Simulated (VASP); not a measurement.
# Mesh, vacuum, cutoff and functional for Cr(110), part 6 of 6

Wanted: the error that each setting leaves in the work function or ionisation potential of Cr(110).

VASP 6.6.1, plane waves and PAW; the level of theory is named at each step.

So far, highest filled level below the vacuum (eV): step 2 (the base run, PBEsol) 5.01; step 3 (another mesh, mesh points along a 4, k-mesh 4×4×1, PBEsol) 4.69; step 11 (a lower cutoff, PBEsol) 5.01; step 13 (another smearing width, PBEsol) 4.96; step 15 (another level, functional LDA, disp none) 5.18.

### 18. Another level, functional optB88-vdW, disp nonlocal

This step: optB88-vdW, spin-polarised from a ferromagnetic start; plane waves and PAW (Cr) (VASP 6.6.1).

Contents of INCAR:

```
SYSTEM = Cr
PREC = Normal
ENCUT = 350
EDIFF = 1E-06
NELM = 120
ISMEAR = 1
SIGMA = 0.1
LREAL = .FALSE.
ALGO = Normal
GGA = BO
AGGAC = 0
LUSE_VDW = .TRUE.
PARAM1 = 0.1833333333
PARAM2 = 0.22
LASPH = .TRUE.
NBANDS = 44
ISPIN = 2
MAGMOM = 3 3 3 3 3 3 3
LMAXMIX = 4
LORBIT = 11
LWAVE = .FALSE.
LCHARG = .FALSE.
KPAR = 4
IDIPOL = 3
LDIPOL = .TRUE.
DIPOL = 0.5 0.5 0.5
LVHAR = .TRUE.
LVACPOTAV = .TRUE.
```

Contents of POSCAR:

```
Cr
1.0
    2.0364675298     -1.4400000000      0.0000000000
    2.0364675298      1.4400000000      0.0000000000
    0.0000000000      0.0000000000     30.2188051789
Cr
7
Direct
    0.0000000000      0.0000000000      0.2978277912
    0.5000000000      0.5000000000      0.3652185275
    0.0000000000      0.0000000000      0.4326092637
    0.5000000000      0.5000000000      0.5000000000
    0.0000000000      0.0000000000      0.5673907363
    0.5000000000      0.5000000000      0.6347814725
    0.0000000000      0.0000000000      0.7021722088
```

Contents of KPOINTS:

```
Automatic mesh
0
Gamma
11 11 1
0 0 0
```

Potentials, in the order of the species: Cr (PBE family, release 64).

Started as:

```
mpirun -np 4 vasp_std
```

The program printed:

```text
[banner, memory and clock lines left out]
running    4 mpi-ranks, on    1 nodes
[...]
|                                                                             |
|               ----> ADVICE to this user running VASP <----                  |
|                                                                             |
|     You have switched on vdW-DFT.                                           |
|     This routine was written and supplied by Jiri Klimes. We recommend      |
|     that you carefully read and cite the following publications:            |
|       J. Klimes, D.R. Bowler, A. Michelides                                 |
|          J. Phys.: Cond Matt. 22 022201 (2010)                              |
|       J. Klimes, D.R. Bowler, A. Michelides                                 |
|          Phys. Rev. B. 83, 195131 (2011)                                    |
|     and references therein.                                                 |
|                                                                             |

 [... a notice as in an earlier step ...]

 LDA part: xc-table for (Slater+PW92), standard interpolation
 POSCAR, INCAR and KPOINTS ok, starting setup
[...]
entering main loop
       N       E                     dE             d eps       ncg     rms          rms(c)
DAV:   1     0.314022706848E+03    0.31402E+03   -0.12588E+04  6360   0.738E+02
DAV:   2    -0.255105960174E+02   -0.33953E+03   -0.30596E+03  6344   0.213E+02
DAV:   3    -0.495980755185E+02   -0.24087E+02   -0.20859E+02  6820   0.818E+01
DAV:   4    -0.506164148486E+02   -0.10183E+01   -0.96209E+00  6864   0.192E+01
[...]
DAV:  60    -0.481778828443E+02   -0.70809E-05   -0.14254E-05  6612   0.218E-02    0.658E-04
DAV:  61    -0.481778733450E+02    0.94993E-05   -0.13870E-05  6300   0.198E-02    0.495E-04
DAV:  62    -0.481778730721E+02    0.27298E-06   -0.70088E-06  5956   0.120E-02
 [... a notice as in an earlier step ...]

   1 F= -.48177873E+02 E0= -.48177110E+02  d E =-.229002E-02  mag=     0.0001
```

Run time: 3.5 min. Hardware: 4 MPI ranks of AMD EPYC 9R45, shared host; peak memory 1.8 GiB.

OUTCAR, selected parts (step 18):

```text
  Total       -9.4525767     -8.7303859     -6.9163243      0.0000000      0.0000000      0.0000000
  in kB      -85.4502873    -78.9217590    -62.5228352      0.0000000      0.0000000      0.0000000
  external PRESSURE =     -75.6316272 kB  Pullay stress =       0.0000000 kB

 POSITION                                       TOTAL-FORCE (eV/Angst)
 -----------------------------------------------------------------------------------
      0.00000      0.00000      9.00000         0.000000      0.000000      0.854338
      2.03647      0.00000     11.03647         0.000000      0.000000     -0.457572
      0.00000      0.00000     13.07294        -0.000000      0.000000      0.002374
      2.03647      0.00000     15.10940        -0.000000      0.000000      0.000000
      0.00000      0.00000     17.14587        -0.000000      0.000000     -0.002374
      2.03647      0.00000     19.18234        -0.000000      0.000000      0.457572
      0.00000      0.00000     21.21881        -0.000000      0.000000     -0.854338
 -----------------------------------------------------------------------------------
    total drift:                                0.000000     -0.000000      0.000000

  FREE ENERGIE OF THE ION-ELECTRON SYSTEM (eV)
  ---------------------------------------------------
  free  energy   TOTEN  =       -48.1778730721 eV

  energy  without entropy=      -48.1755830526  energy(sigma->0) =      -48.17710973

 magnetization (x)
# of ion       s       p       d       tot
------------------------------------------
    1        0.000   0.000   0.000   0.000
    2       -0.000   0.000   0.000   0.000
    3        0.000   0.000  -0.000  -0.000
    4        0.000   0.000   0.000   0.000
    5        0.000   0.000  -0.000  -0.000
    6       -0.000   0.000   0.000   0.000
    7        0.000   0.000   0.000   0.000
--------------------------------------------------
tot          0.000   0.000   0.000   0.000

[... 2 parts as in an earlier step ...]

[... 1 further part left out ...]
[key lines of the parts left out:]
E-fermi :   0.7471
```

Against the base run its depth below the vacuum changes by +0.09 eV.

### 19. Another level, functional r2SCAN, disp none

This step: r2SCAN, spin-polarised from a ferromagnetic start; plane waves and PAW (Cr) (VASP 6.6.1).

Edit INCAR of step 18 so:

```diff
@@ -9,7 +9,3 @@
 ALGO = Normal
-GGA = BO
-AGGAC = 0
-LUSE_VDW = .TRUE.
-PARAM1 = 0.1833333333
-PARAM2 = 0.22
+METAGGA = R2SCAN
 LASPH = .TRUE.
```

POSCAR is that of step 18.

KPOINTS is that of step 18.

Started as:

```
mpirun -np 4 vasp_std
```

The program printed:

```text
[banner, memory and clock lines left out]
running    4 mpi-ranks, on    1 nodes
[...]
[... a notice as in an earlier step ...]

 LDA part: xc-table for (None), standard interpolation
 POSCAR, INCAR and KPOINTS ok, starting setup
[...]
entering main loop
       N       E                     dE             d eps       ncg     rms          rms(c)
DAV:   1     0.271464219263E+03    0.27146E+03   -0.12756E+04  6360   0.749E+02
DAV:   2    -0.793501032450E+02   -0.35081E+03   -0.31599E+03  6340   0.219E+02
DAV:   3    -0.104823809679E+03   -0.25474E+02   -0.22161E+02  6804   0.850E+01
DAV:   4    -0.105937391200E+03   -0.11136E+01   -0.10478E+01  6840   0.201E+01
[...]
DAV:   8    -0.114945693817E+03   -0.32301E+02   -0.83239E+01 10436   0.102E+02    0.569E+01
DAV:   9    -0.947226261012E+02    0.20223E+02   -0.54001E+01  9712   0.974E+01    0.299E+01
DAV:  10    -0.934695188364E+02    0.12531E+01   -0.52072E+01  9160   0.609E+01    0.215E+01
[... 100 further cycles ...]
DAV: 111    -0.993691968602E+02   -0.21229E-01   -0.85113E-03  6988   0.290E-01    0.894E-01
DAV: 112    -0.993373000793E+02    0.31897E-01   -0.92191E-03  7252   0.305E-01    0.911E-01
DAV: 113    -0.993577074174E+02   -0.20407E-01   -0.12026E-03  7608   0.177E-01    0.890E-01
DAV: 114    -0.993887400608E+02   -0.31033E-01   -0.45100E-03  8376   0.250E-01    0.850E-01
[...]
DAV: 118    -0.994077058586E+02   -0.60901E-02   -0.16272E-03  7092   0.168E-01    0.933E-01
DAV: 119    -0.993924582872E+02    0.15248E-01   -0.10429E-03  7192   0.152E-01    0.943E-01
DAV: 120    -0.993959592173E+02   -0.35009E-02   -0.11842E-04  6444   0.851E-02
 [... a notice as in an earlier step ...]

 [... a notice as in an earlier step ...]

   1 F= -.99395959E+02 E0= -.99396526E+02  d E =0.170098E-02  mag=     4.9658
```

It took 12 min on 4 MPI ranks; peak memory 1.3 GiB.

From OUTCAR (step 19):

```text
 spin component 1
 k-point     1 :       0.0000    0.0000    0.0000
  band No.  band energies     occupation
    ...
     22       0.9838      1.00000
     23       1.3544      1.00000
     24       1.4309      1.00000
     25       1.8737      0.59045
     26       1.8737      0.59038
     27       1.9149      0.25493
     28       1.9261      0.17923
     29       2.0069     -0.03546
     30       2.3751     -0.00000
     31       2.8526     -0.00000
    ...

 k-point     2 :       0.0909   -0.0000    0.0000
  band No.  band energies     occupation
    ...
     22       1.0881      1.00000
     23       1.3032      1.00000
     24       1.5352      1.00000
     25       1.6304      1.00096
     26       1.8374      0.85376
     27       1.9626      0.01478
     28       1.9679      0.00162
     29       2.0636     -0.01479
     30       2.3965     -0.00000
     31       2.7980     -0.00000
    ...

  Total       -0.9456305     -5.2474497     -7.6970606      0.0000000      0.0000000      0.0000000
  in kB       -8.5483991    -47.4363862    -69.5806086      0.0000000      0.0000000      0.0000000
  external PRESSURE =     -41.8551313 kB  Pullay stress =       0.0000000 kB

 POSITION                                       TOTAL-FORCE (eV/Angst)
 -----------------------------------------------------------------------------------
      0.00000      0.00000      9.00000        -0.000000     -0.000000      0.901708
      2.03647      0.00000     11.03647        -0.000000     -0.000000     -0.039553
      0.00000      0.00000     13.07294         0.000000     -0.000000     -0.020883
      2.03647      0.00000     15.10940         0.000000      0.000000      0.000000
      0.00000      0.00000     17.14587         0.000000     -0.000000      0.020883
      2.03647      0.00000     19.18234        -0.000000     -0.000000      0.039553
      0.00000      0.00000     21.21881        -0.000000     -0.000000     -0.901708
 -----------------------------------------------------------------------------------
    total drift:                                0.000000     -0.000000      0.000000

  FREE ENERGIE OF THE ION-ELECTRON SYSTEM (eV)
  ---------------------------------------------------
  free  energy   TOTEN  =       -99.3959592173 eV

  energy  without entropy=      -99.3976601945  energy(sigma->0) =      -99.39652621

 vacuum level on the upper side and lower side of the slab         5.001         5.001

 magnetization (x)
# of ion       s       p       d       tot
------------------------------------------
    1        0.086   0.149   2.476   2.711
    2       -0.024  -0.042  -0.776  -0.842
    3        0.011   0.009   0.358   0.378
    4       -0.008  -0.004  -0.295  -0.306
    5        0.011   0.009   0.358   0.378
    6       -0.024  -0.042  -0.776  -0.842
    7        0.086   0.149   2.476   2.711
--------------------------------------------------
tot          0.138   0.229   3.819   4.186

[... 9 parts as in an earlier step ...]

[... 16 further parts left out ...]
[key lines of the parts left out:]
E-fermi :   1.8845
```

The electronic loop did not meet EDIFF within NELM cycles, so this run is left out of the comparison.

### 20. All runs together

This step: slab, study of settings, base PBEsol; plane waves and PAW (VASP 6.6.1).

No new run; the numbers come from the runs before.

This step gave:

| Item | Value |
| --- | --- |
| highest filled level below the vacuum | 5.013 eV |

Energies of other functionals are not comparable and are left out. All runs:

```csv
change from the base run,level below the vacuum (eV),shift (eV),energy change (meV/atom),core seconds
base,5.013,0,0,456
mesh 4 x 4,4.691,-0.321,7.7,168
mesh 7 x 7,4.974,-0.038,0.6,272
mesh 16 x 16,4.954,-0.059,-2.4,924.4
vacuum 8 A,-,-,-0.1,268
vacuum 24 A,5.013,0,0,596
cutoff 280 eV,5.011,-0.002,-6.8,420
smearing 0.4 eV,4.964,-0.049,-0.2,476
LDA,5.177,0.165,-,364
RPBE,4.757,-0.255,-,552
optB88-vdW,5.105,0.092,-,848
```

### 21. Results

```yaml
highest_filled_level_below_the_vacuum: 5.01 eV
```

What this shows: The base run puts the highest filled level 5.01 eV below the vacuum at the upper face. Among the meshes tried the largest shift is -0.32 eV (mesh 4 x 4, at 0.37 times the cost). The vacuum widths shift it by about 0.01 eV or less. The lower cutoffs shift it by about 0.01 eV or less. Among the smearing widths the largest shift is -0.05 eV (smearing 0.4 eV, at 1.0 times the cost). With vacuum 8 A the program printed no vacuum level, so no level is given there, and the line on vacuum widths holds for the others alone. The densest mesh still moves the level by -0.06 eV, so the base mesh is converged no better than that. The functionals span 0.42 eV, from RPBE to LDA. The program warns that it found no field-free region at its default tolerance, also in runs whose level could not be checked against a flat part of the potential; that adds doubt to those levels. The thickness of the slab was not varied, and the small cell can't reconstruct. Costs come from a shared host, and the base run also writes a finer density of states, so small ratios mean little. All runs hold the atoms as cut and share one family of PAW data sets, so relaxation and each functional's own lattice are left out.

### Getting the failed run to converge

The single point in step 19 didn't reach self-consistency in the 120 steps that NELM allowed. Late in its longest cycle it stood at:

```text
DAV: 118    -0.994077058586E+02   -0.60901E-02   -0.16272E-03  7092   0.168E-01    0.933E-01
DAV: 119    -0.993924582872E+02    0.15248E-01   -0.10429E-03  7192   0.152E-01    0.943E-01
DAV: 120    -0.993959592173E+02   -0.35009E-02   -0.11842E-04  6444   0.851E-02
```

VASP says so:

```text
 -----------------------------------------------------------------------------
|                                                                             |
|           W    W    AA    RRRRR   N    N  II  N    N   GGGG   !!!           |
|           W    W   A  A   R    R  NN   N  II  NN   N  G    G  !!!           |
|           W    W  A    A  R    R  N N  N  II  N N  N  G       !!!           |
|           W WW W  AAAAAA  RRRRR   N  N N  II  N  N N  G  GGG   !            |
|           WW  WW  A    A  R   R   N   NN  II  N   NN  G    G                |
|           W    W  A    A  R    R  N    N  II  N    N   GGGG   !!!           |
|                                                                             |
|     The electronic self-consistency was not achieved in the given           |
|     number of steps (NELM). The forces and other quantities evaluated       |
|     might not be reliable so examine the results carefully. If you find     |
|     spurious results, we suggest increasing NELM, if you were close to      |
|     convergence or switching to a different ALGO or adjusting the           |
|     density mixing parameters otherwise.                                    |
|                                                                             |
 -----------------------------------------------------------------------------
```

The new tries, beside the failed run:

| run | outcome | wall time |
| --- | --- | --- |
| first run | not converged after 120 cycles | 12 min |
| the same settings | not converged after 120 cycles | 6.7 min |
| more electronic steps | not converged after 400 cycles | 19 min |
| gentler mixing of the density and more electronic steps | not converged after 400 cycles | 23 min |
| direct minimisation of the orbitals in place of density mixing and more electronic steps | converged after 140 cycles | 9.6 min |

The first run was on 4 MPI ranks of AMD EPYC 9R45 (Zen 5), shared host. The new runs used another build of VASP 6.6.1, on 8 MPI ranks of AMD EPYC (Zen 4) in a virtual machine, shared host. The input that converged differs from the first in these lines:

```diff
-NELM = 120
+NELM = 400
-ALGO = Normal
+ALGO = All
-KPAR = 4
+KPAR = 8
+ISEARCH = 1
```

KPAR shares the k points among the ranks. Started by `mpirun -np 8 vasp_std`, it ends with:

```text
CGA: 138    -0.100237193439E+03   -0.23429E-05   -0.22060E-05  1584   0.405E-04  -0.437E-05
 gam= 0.551 g(H,U,f)=  0.676E-05 0.308E-04 0.296E-05 ort(H,U,f) =-0.488E-05-0.950E-05 0.100E-04
 gam= 0.551 trial= 0.091  step=  0.1224 mean=  0.0907
CGA: 139    -0.100237195766E+03   -0.23270E-05   -0.23316E-05  1584   0.178E-04  -0.248E-05
 gam= 0.441 g(H,U,f)=  0.553E-05 0.112E-04 0.112E-05 ort(H,U,f) =-0.114E-04 0.231E-05 0.666E-05
 gam= 0.441 trial= 0.094  step=  0.0886 mean=  0.0939
CGA: 140    -0.100237196515E+03   -0.74937E-06   -0.74255E-06  1584   0.187E-04  -0.290E-05
 gam= 1.045 g(H,U,f)=  0.564E-05 0.976E-05 0.326E-05 ort(H,U,f) =-0.200E-05-0.220E-05 0.130E-05
 gam= 1.045 trial= 0.093  step=  0.0484 mean=  0.0933
 final diagonalization occupied
```

Among its results: energy -100.2372 eV; no gap; moment of the cell 0.007 μB. The atoms that started with a large moment end with +0.01, 0.00, 0.00, 0.00, 0.00, 0.00 and +0.01 μB, so the moments have collapsed. A cycle that is hard to converge can have several self-consistent states close together, and this doesn't show that it found the lowest.

[Lines on the potential files, build, host, timing and source positions are cut from VASP's logs without a mark.]

[Logs are printed without paths, hosts, clocks, repeated set-up lines and the standing remarks that a program may print on its own settings, such as how far it seeks lower states.]

[Hosts, paths, dates, database ids (printed as entryN), source tags and the programs' standing remarks are cut or masked in the printed files.]

[In band tables of VASP the shares of atoms and orbitals are scaled to a sum of 1 inside the atoms' spheres.]

[Runs that stopped without an error message from VASP are left out.]
